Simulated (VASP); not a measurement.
# Vacuum and the quasiparticle gap of a sheet of ZrSeS (continued)

Wanted: the quasiparticle gap of a sheet of ZrSeS, and how far the repeats disturb it.

Calculated with VASP 6.6.1; PBE; plane waves and PAW (Zr_sv, S, Se), in the first sound run; inputs show where later runs differ.

Report form: the programs' logs are mostly left out.

## (4) Empty bands, box 11 Å

ALGO = Exact makes the empty bands from the converged ground state in one step. LOPTICS writes the k-derivatives of the orbitals (WAVEDER), which give the long-wavelength limit of the screening.

Input file INCAR:

```
SYSTEM = ZrSeS
PREC = Accurate
ENCUT = 370
ISMEAR = 0
SIGMA = 0.01
LREAL = .FALSE.
GGA = PE
NBANDS = 328
LASPH = .TRUE.
ALGO = Exact
NELM = 1
LWAVE = .TRUE.
LCHARG = .FALSE.
LOPTICS = .TRUE.
NEDOS = 1000
CSHIFT = 0.1
```

POSCAR is that of step 3.

KPOINTS is that of step 3.

Started as:

```
$ mpirun -np 8 vasp_std
```

It took 2.8 min on 8 MPI ranks; peak memory 3.9 GiB.

The gap is read on the k-mesh alone, so it is an upper bound where the band edges lie off the mesh.

This step gave:

| Quantity | Value |
| --- | --- |
| gap on the k-mesh | 1.199 eV |
| least direct gap on the k-mesh | 1.410 eV |

WAVECAR now holds 328 bands for 24 electrons.

## (5) G0W0, box 11 Å, bands in the sums 328

This step: G0W0 on PBE; plane waves and PAW (Zr_sv_GW, S_GW, Se_GW) (VASP 6.6.1).

One pass of GW corrects the levels to first order, with G and W from the starting orbitals.

Input file INCAR:

```
SYSTEM = ZrSeS
PREC = Accurate
ENCUT = 370
ISMEAR = 0
SIGMA = 0.01
LREAL = .FALSE.
GGA = PE
NBANDS = 328
LASPH = .TRUE.
ALGO = EVGW0
NELMGW = 1
ENCUTGW = 90
NOMEGA = 48
PRECFOCK = Fast
NBANDSGW = 24
LWAVE = .FALSE.
LCHARG = .FALSE.
```

POSCAR is that of step 4.

KPOINTS is that of step 4.

Started as:

```
$ mpirun -np 8 vasp_std
```

It took 9.1 min on 8 MPI ranks; peak memory 4.1 GiB.

This step gave:

```yaml
quasiparticle_gap_on_the_mesh: 2.583 eV
smallest_direct_quasiparticle_gap_on_the_mesh: 2.756 eV
gap_of_the_starting_orbitals_on_the_mesh: 1.199 eV
```

GW takes the gap from 1.199 to 2.583 eV. The sheet keeps a typed, unrelaxed lattice constant, and the Coulomb interaction between its repeats isn't cut. Spin-orbit coupling is left out. The value holds for 328 bands, ENCUTGW = 90 eV and this mesh, and isn't shown to be converged in them. VASP warns that the automatic setting of its frequency mesh failed and advises more k points, so the value is in doubt.

## (6) Ground state with more vacuum, box 12.5 Å, height 12.5

This step: PBE; plane waves and PAW (Zr_sv_GW, S_GW, Se_GW) (VASP 6.6.1).

The cell is made 12.5 Å high around the same sheet, and the chain is run again; the band count grows with the volume, so that the sums reach the same energy.

Input file INCAR:

```
SYSTEM = ZrSeS
PREC = Accurate
ENCUT = 370
EDIFF = 1E-08
NELM = 100
ISMEAR = 0
SIGMA = 0.01
LREAL = .FALSE.
ALGO = Normal
GGA = PE
NBANDS = 18
LASPH = .TRUE.
LORBIT = 11
LWAVE = .TRUE.
LCHARG = .FALSE.
KPAR = 8
```

Input file POSCAR:

```
ZrSeS
1.0
    4.1993936900      0.0000000000      0.0000000000
   -2.0996968450      3.6367816160      0.0000000000
    0.0000000000      0.0000000000     12.5000000000
Zr S Se
1 1 1
Direct
    0.0000000000      0.0000000000      0.5077045182
    0.3333333333      0.6666666667      0.5981181954
    0.6666666667      0.3333333333      0.3941772864
```

KPOINTS is that of step 5.

Started as:

```
$ mpirun -np 8 vasp_std
```

It took 23 s on 8 MPI ranks; peak memory 2.1 GiB.

Numbers from this step:

```
Fermi energy      : -2.037 eV
gap on the k-mesh : 1.200 eV
```

## (7) Empty bands, box 12.5 Å, height 12.5

The empty bands are made again, for the run that follows.

Input file INCAR:

```
SYSTEM = ZrSeS
PREC = Accurate
ENCUT = 370
ISMEAR = 0
SIGMA = 0.01
LREAL = .FALSE.
GGA = PE
NBANDS = 376
LASPH = .TRUE.
ALGO = Exact
NELM = 1
LWAVE = .TRUE.
LCHARG = .FALSE.
LOPTICS = .TRUE.
NEDOS = 1000
CSHIFT = 0.1
```

POSCAR is that of step 6.

KPOINTS is that of step 6.

Started as:

```
$ mpirun -np 8 vasp_std
```

Elapsed: 3.5 min, on 8 MPI ranks; peak memory 4.2 GiB.

WAVECAR now holds 376 bands for 24 electrons.

## (8) G0W0, box 12.5 Å, bands in the sums 376, height 12.5

This step: G0W0 on PBE; plane waves and PAW (Zr_sv_GW, S_GW, Se_GW) (VASP 6.6.1).

G0W0 in the taller cell, at the same response cutoff, frequencies and mesh.

Input file INCAR:

```
SYSTEM = ZrSeS
PREC = Accurate
ENCUT = 370
ISMEAR = 0
SIGMA = 0.01
LREAL = .FALSE.
GGA = PE
NBANDS = 376
LASPH = .TRUE.
ALGO = EVGW0
NELMGW = 1
ENCUTGW = 90
NOMEGA = 48
PRECFOCK = Fast
NBANDSGW = 24
LWAVE = .FALSE.
LCHARG = .FALSE.
```

POSCAR is that of step 7.

KPOINTS is that of step 7.

Started as:

```
$ mpirun -np 8 vasp_std
```

Elapsed: 12 min, on 8 MPI ranks; peak memory 4.9 GiB; 1.6 h of CPU time.

The gap is now 2.628 eV, +45 meV against the lowest cell. Of the change against the lowest cell, +1 meV is already in the starting gap. The sheet keeps a typed, unrelaxed lattice constant, and the Coulomb interaction between its repeats isn't cut. Spin-orbit coupling is left out. VASP warns that the automatic setting of its frequency mesh failed and advises more k points, so the value is in doubt.

## (9) Ground state with more vacuum, box 14 Å, height 14

This step: PBE; plane waves and PAW (Zr_sv_GW, S_GW, Se_GW) (VASP 6.6.1).

The cell is made 14 Å high around the same sheet, and the chain is run again; the band count grows with the volume, so that the sums reach the same energy.

Input file INCAR:

```
SYSTEM = ZrSeS
PREC = Accurate
ENCUT = 370
EDIFF = 1E-08
NELM = 100
ISMEAR = 0
SIGMA = 0.01
LREAL = .FALSE.
ALGO = Normal
GGA = PE
NBANDS = 18
LASPH = .TRUE.
LORBIT = 11
LWAVE = .TRUE.
LCHARG = .FALSE.
KPAR = 8
```

Input file POSCAR:

```
ZrSeS
1.0
    4.1993936900      0.0000000000      0.0000000000
   -2.0996968450      3.6367816160      0.0000000000
    0.0000000000      0.0000000000     14.0000000000
Zr S Se
1 1 1
Direct
    0.0000000000      0.0000000000      0.5068790341
    0.3333333333      0.6666666667      0.5876055316
    0.6666666667      0.3333333333      0.4055154343
```

KPOINTS is that of step 8.

Started as:

```
$ mpirun -np 8 vasp_std
```

Elapsed: 29 s, on 8 MPI ranks; peak memory 2.3 GiB.

## (10) Empty bands, box 14 Å, height 14

Input file INCAR:

```
SYSTEM = ZrSeS
PREC = Accurate
ENCUT = 370
ISMEAR = 0
SIGMA = 0.01
LREAL = .FALSE.
GGA = PE
NBANDS = 416
LASPH = .TRUE.
ALGO = Exact
NELM = 1
LWAVE = .TRUE.
LCHARG = .FALSE.
LOPTICS = .TRUE.
NEDOS = 1000
CSHIFT = 0.1
```

POSCAR is that of step 9.

KPOINTS is that of step 9.

Started as:

```
$ mpirun -np 8 vasp_std
```

Elapsed: 5.2 min, on 8 MPI ranks; peak memory 4.7 GiB; 41 min of CPU time.

WAVECAR now holds 416 bands for 24 electrons.

## (11) G0W0, box 14 Å, bands in the sums 416, height 14

This step: G0W0 on PBE; plane waves and PAW (Zr_sv_GW, S_GW, Se_GW) (VASP 6.6.1).

Input file INCAR:

```
SYSTEM = ZrSeS
PREC = Accurate
ENCUT = 370
ISMEAR = 0
SIGMA = 0.01
LREAL = .FALSE.
GGA = PE
NBANDS = 416
LASPH = .TRUE.
ALGO = EVGW0
NELMGW = 1
ENCUTGW = 90
NOMEGA = 48
PRECFOCK = Fast
NBANDSGW = 24
LWAVE = .FALSE.
LCHARG = .FALSE.
```

POSCAR is that of step 10.

KPOINTS is that of step 10.

Started as:

```
$ mpirun -np 8 vasp_std
```

The job ended after 16 min (8 MPI ranks; peak memory 5.7 GiB).

The gap is now 2.665 eV, +82 meV against the lowest cell. Of the change against the lowest cell, +1 meV is already in the starting gap. The sheet keeps a typed, unrelaxed lattice constant, and the Coulomb interaction between its repeats isn't cut. Spin-orbit coupling is left out. VASP warns that the automatic setting of its frequency mesh failed and advises more k points, so the value is in doubt.

## (12) Ground state with more vacuum, box 18 Å, height 18

This step: PBE; plane waves and PAW (Zr_sv_GW, S_GW, Se_GW) (VASP 6.6.1).

The cell is made 18 Å high around the same sheet, and the chain is run again; the band count grows with the volume, so that the sums reach the same energy.

Input file INCAR:

```
SYSTEM = ZrSeS
PREC = Accurate
ENCUT = 370
EDIFF = 1E-08
NELM = 100
ISMEAR = 0
SIGMA = 0.01
LREAL = .FALSE.
ALGO = Normal
GGA = PE
NBANDS = 18
LASPH = .TRUE.
LORBIT = 11
LWAVE = .TRUE.
LCHARG = .FALSE.
KPAR = 8
```

Input file POSCAR:

```
ZrSeS
1.0
    4.1993936900      0.0000000000      0.0000000000
   -2.0996968450      3.6367816160      0.0000000000
    0.0000000000      0.0000000000     18.0000000000
Zr S Se
1 1 1
Direct
    0.0000000000      0.0000000000      0.5053503598
    0.3333333333      0.6666666667      0.5681376357
    0.6666666667      0.3333333333      0.4265120045
```

KPOINTS is that of step 11.

Started as:

```
$ mpirun -np 8 vasp_std
```

Elapsed: 32 s, on 8 MPI ranks; peak memory 2.9 GiB; 4.2 min of CPU time.

## (13) Empty bands, box 18 Å, height 18

Input file INCAR:

```
SYSTEM = ZrSeS
PREC = Accurate
ENCUT = 370
ISMEAR = 0
SIGMA = 0.01
LREAL = .FALSE.
GGA = PE
NBANDS = 536
LASPH = .TRUE.
ALGO = Exact
NELM = 1
LWAVE = .TRUE.
LCHARG = .FALSE.
LOPTICS = .TRUE.
NEDOS = 1000
CSHIFT = 0.1
```

POSCAR is that of step 12.

KPOINTS is that of step 12.

Started as:

```
$ mpirun -np 8 vasp_std
```

Wall time 6.8 min (8 MPI ranks); peak memory 7.1 GiB; 54 min of CPU time.

WAVECAR now holds 536 bands for 24 electrons.

## (14) G0W0, box 18 Å, bands in the sums 536, height 18

This step: G0W0 on PBE; plane waves and PAW (Zr_sv_GW, S_GW, Se_GW) (VASP 6.6.1).

Input file INCAR:

```
SYSTEM = ZrSeS
PREC = Accurate
ENCUT = 370
ISMEAR = 0
SIGMA = 0.01
LREAL = .FALSE.
GGA = PE
NBANDS = 536
LASPH = .TRUE.
ALGO = EVGW0
NELMGW = 1
ENCUTGW = 90
NOMEGA = 48
PRECFOCK = Fast
NBANDSGW = 24
LWAVE = .FALSE.
LCHARG = .FALSE.
```

POSCAR is that of step 13.

KPOINTS is that of step 13.

Started as:

```
$ mpirun -np 8 vasp_std
```

Wall time 22 min (8 MPI ranks); peak memory 8.3 GiB.

The gap is now 2.744 eV, +161 meV against the lowest cell. Of the change against the lowest cell, +0 meV is already in the starting gap. The sheet keeps a typed, unrelaxed lattice constant, and the Coulomb interaction between its repeats isn't cut. Spin-orbit coupling is left out. VASP warns that the automatic setting of its frequency mesh failed and advises more k points, so the value is in doubt.

## (15) Ground state with more vacuum, box 23 Å, height 23

This step: PBE; plane waves and PAW (Zr_sv_GW, S_GW, Se_GW) (VASP 6.6.1).

The cell is made 23 Å high around the same sheet, and the chain is run again; the band count grows with the volume, so that the sums reach the same energy.

Input file INCAR:

```
SYSTEM = ZrSeS
PREC = Accurate
ENCUT = 370
EDIFF = 1E-08
NELM = 100
ISMEAR = 0
SIGMA = 0.01
LREAL = .FALSE.
ALGO = Normal
GGA = PE
NBANDS = 18
LASPH = .TRUE.
LORBIT = 11
LWAVE = .TRUE.
LCHARG = .FALSE.
KPAR = 8
```

Input file POSCAR:

```
ZrSeS
1.0
    4.1993936900      0.0000000000      0.0000000000
   -2.0996968450      3.6367816160      0.0000000000
    0.0000000000      0.0000000000     23.0000000000
Zr S Se
1 1 1
Direct
    0.0000000000      0.0000000000      0.5041872381
    0.3333333333      0.6666666667      0.5533251062
    0.6666666667      0.3333333333      0.4424876557
```

KPOINTS is that of step 14.

Started as:

```
$ mpirun -np 8 vasp_std
```

Wall time 44 s (8 MPI ranks); peak memory 2.9 GiB; 5.7 min of CPU time.

## (16) Empty bands, box 23 Å, height 23

Input file INCAR:

```
SYSTEM = ZrSeS
PREC = Accurate
ENCUT = 370
ISMEAR = 0
SIGMA = 0.01
LREAL = .FALSE.
GGA = PE
NBANDS = 688
LASPH = .TRUE.
ALGO = Exact
NELM = 1
LWAVE = .TRUE.
LCHARG = .FALSE.
LOPTICS = .TRUE.
NEDOS = 1000
CSHIFT = 0.1
```

POSCAR is that of step 15.

KPOINTS is that of step 15.

Started as:

```
$ mpirun -np 8 vasp_std
```

It took 16 min on 8 MPI ranks; peak memory 11 GiB.

WAVECAR now holds 688 bands for 24 electrons.

## (17) G0W0, box 23 Å, bands in the sums 688, height 23

This step: G0W0 on PBE; plane waves and PAW (Zr_sv_GW, S_GW, Se_GW) (VASP 6.6.1).

Input file INCAR:

```
SYSTEM = ZrSeS
PREC = Accurate
ENCUT = 370
ISMEAR = 0
SIGMA = 0.01
LREAL = .FALSE.
GGA = PE
NBANDS = 688
LASPH = .TRUE.
ALGO = EVGW0
NELMGW = 1
ENCUTGW = 90
NOMEGA = 48
PRECFOCK = Fast
NBANDSGW = 24
LWAVE = .FALSE.
LCHARG = .FALSE.
```

POSCAR is that of step 16.

KPOINTS is that of step 16.

Started as:

```
$ mpirun -np 8 vasp_std
```

Run time: 34 min. Hardware: 8 MPI ranks; peak memory 12 GiB.

The gap is now 2.817 eV, +234 meV against the lowest cell. Of the change against the lowest cell, +0 meV is already in the starting gap. The sheet keeps a typed, unrelaxed lattice constant, and the Coulomb interaction between its repeats isn't cut. Spin-orbit coupling is left out. VASP warns that the automatic setting of its frequency mesh failed and advises more k points, so the value is in doubt.

## (18) Summary

This step: GW series: G0W0 on PBE; plane waves and PAW (VASP 6.6.1).

No new run; the numbers come from the runs before.

Gaps by cell height:

```csv
cell height (Å),bands,Kohn-Sham gap at PBE (eV),quasiparticle gap (eV),direct quasiparticle gap (eV),cost (core minutes)
11,328,1.199,2.583,2.756,95.21
12.5,376,1.2,2.628,2.802,127.1
14,416,1.2,2.665,2.841,171
18,536,1.199,2.744,2.921,233.2
23,688,1.199,2.817,2.995,399.3
```

## (19) Results

```yaml
g0w0_on_pbe_328_bands_encutgw_90_ev_nomega_48_mesh_9x9x1: 1.199 → 2.583 eV
```

What this shows: G0W0 gives a quasiparticle gap of 2.583 eV on the mesh in the lowest cell, 1.38 eV over the PBE gap on the same mesh. On mesh and path the starting valence top lies at (0.121, 0.121) and the conduction bottom at Γ, so the starting gap is indirect. At the starting level the gap on the GW mesh lies within 20 meV of that on the path. From a height of 11 to 23 Å the starting gap changes by +0 meV and the G0W0 gap by +234 meV: the repeated sheets screen one another through the long-range Coulomb interaction, which isn't cut here. A line against one over the height, fitted to all points, misses them by up to 8 meV and gives 3.02 eV at infinite height. Fitted without the tallest cell, the line predicts 2.796 eV for it, against 2.817 eV computed. The in-plane mesh is fixed, and for a sheet its error grows with the height, so the extrapolated value isn't the converged gap of the free sheet. Bands, response cutoff and mesh weren't tested for convergence. Spin-orbit coupling is left out; with Zr and Se in the cell it can split or shift band edges, by an amount that depends on which atoms form them and isn't tested here. The in-plane lattice constant was typed and not relaxed; the sheet is stretched, by 6.2 N/m, and the gaps belong to that strained sheet. VASP warned that the automatic setting of its frequency mesh failed, and advised more k points, in all GW runs. Those values are in doubt. Not tabulated here, as repeats of values shown or as unfit to read for their mesh, reference level or band range: pressures of a box with vacuum or a charge (ground state, ground state with more vacuum, relaxation); gaps (empty bands, relaxation); eps2 curves (empty bands); eps1 curves and static values (empty bands).

## Correction: the frequency grid was too coarse

One thing was left open. The log of the run of step 17 says:

```text
|     Automatic setting of frequency mesh for GW failed. Frequency mesh       |
|     properly not suitable for determining QP energies. Consider             |
|     increasing number of kpoints.                                           |
```

NOMEGA = 48 has to cover frequencies up to 156 eV, and near 10 eV its points are 0.61 eV apart. Its first step, 0.73 eV, is too large beside a starting gap of 1.20 eV. The warning suggests more k points, but the grid itself can be refined on the same mesh. Unless CSHIFT is set, fewer frequencies also mean a wider broadening of the response, and a wide broadening shifts the quasiparticle levels.

The cure is more frequencies, with the end of the grid's dense part (OMEGAMAX) set by hand. CSHIFT is fixed as well, or the broadening would change with every grid. After a fresh ground state and empty bands, the GW step runs with these changes:

```diff
-NOMEGA = 48
+NOMEGA = 384
+MAXMEM = 1400
+OMEGAMAX = 30
+CSHIFT = 0.2
```

MAXMEM only caps each rank's memory. All runs of the test:

| run | NOMEGA | OMEGAMAX (eV) | CSHIFT (eV) | spacing near 10 eV (eV) | grid warning | gap (eV) | wall time |
| --- | --- | --- | --- | --- | --- | --- | --- |
| first run | 48 | default | default | 0.61 | yes | 2.817 | 34 min |
| the same again | 48 | default | default | 0.61 | yes | 2.817 | 19 min |
| test | 192 | 30 | 0.4 | 0.29 | no | 2.530 | 26 min |
| test | 192 | 30 | 0.2 | 0.29 | no | 2.481 | 26 min |
| rerun | 384 | 30 | 0.2 | 0.14 | no | 2.486 | 40 min |
| test | 384 | 30 | 0.1 | 0.14 | no | 2.474 | 39 min |

Doubling the grid from 192 to 384 points moves the gap by 5 meV, and the warning is gone. Halving the broadening from 0.4 to 0.2 eV moves it by 50 meV, and halving it again by 12 meV. The rerun is thus converged in the frequency integration to about 0.03 eV. Differences are taken before rounding. The first run was on 8 MPI ranks of AMD EPYC 7R43 (Zen 3), shared host. The new runs used another build of VASP 6.6.1, on 16 MPI ranks of AMD EPYC (Zen 3) in a virtual machine, shared host.

Each of these GW runs was repeated in this way:

| run | first gap (eV) | rerun (eV) | change (eV) | NOMEGA | last doubling (eV) | wall time, on various hosts |
| --- | --- | --- | --- | --- | --- | --- |
| G0W0 on PBE, 328 bands, third cell vector 11.000 Å (step 5) | 2.583 | 2.326 | -0.257 | 48 → 384 | +0.007 | 9.1 min (8 ranks) → 7.4 min (8 ranks) |
| G0W0 on PBE, 376 bands, third cell vector 12.500 Å (step 8) | 2.628 | 2.352 | -0.276 | 48 → 384 | +0.005 | 12 min (8 ranks) → 9.9 min (8 ranks) |
| G0W0 on PBE, 416 bands, third cell vector 14.000 Å (step 11) | 2.665 | 2.376 | -0.289 | 48 → 384 | +0.005 | 16 min (8 ranks) → 10 min (16 ranks) |
| G0W0 on PBE, 536 bands, third cell vector 18.000 Å (step 14) | 2.744 | 2.430 | -0.314 | 48 → 384 | +0.005 | 22 min (8 ranks) → 28 min (8 ranks) |
| G0W0 on PBE, 688 bands, third cell vector 23.000 Å (step 17) | 2.817 | 2.486 | -0.331 | 48 → 384 | +0.005 | 34 min (8 ranks) → 40 min (16 ranks) |

The coarse grids put every gap too high, by 0.26 to 0.33 eV. The reruns' values replace them. The error isn't the same in every run: differences between these gaps change by up to 0.07 eV, so comparisons between the runs should be read from the reruns too. Any other number above that rests on the quasiparticle levels is still that of the coarse grid. Convergence in the bands, the response cutoff and the k mesh is a separate matter, which this test doesn't settle.

[Lines on the potential files, build, host, timing and source positions are cut from VASP's logs without a mark.]

[Logs are printed without paths, hosts, clocks, repeated set-up lines and the standing remarks that a program may print on its own settings, such as how far it seeks lower states.]

[Hosts, paths, dates, database ids (printed as entryN), source tags and the programs' standing remarks are cut or masked in the printed files.]

[Pressures printed for these runs are not shown converged in the cutoff: they can be off by several GPa and have the wrong sign.]

[In band tables of VASP the shares of atoms and orbitals are scaled to a sum of 1 inside the atoms' spheres.]
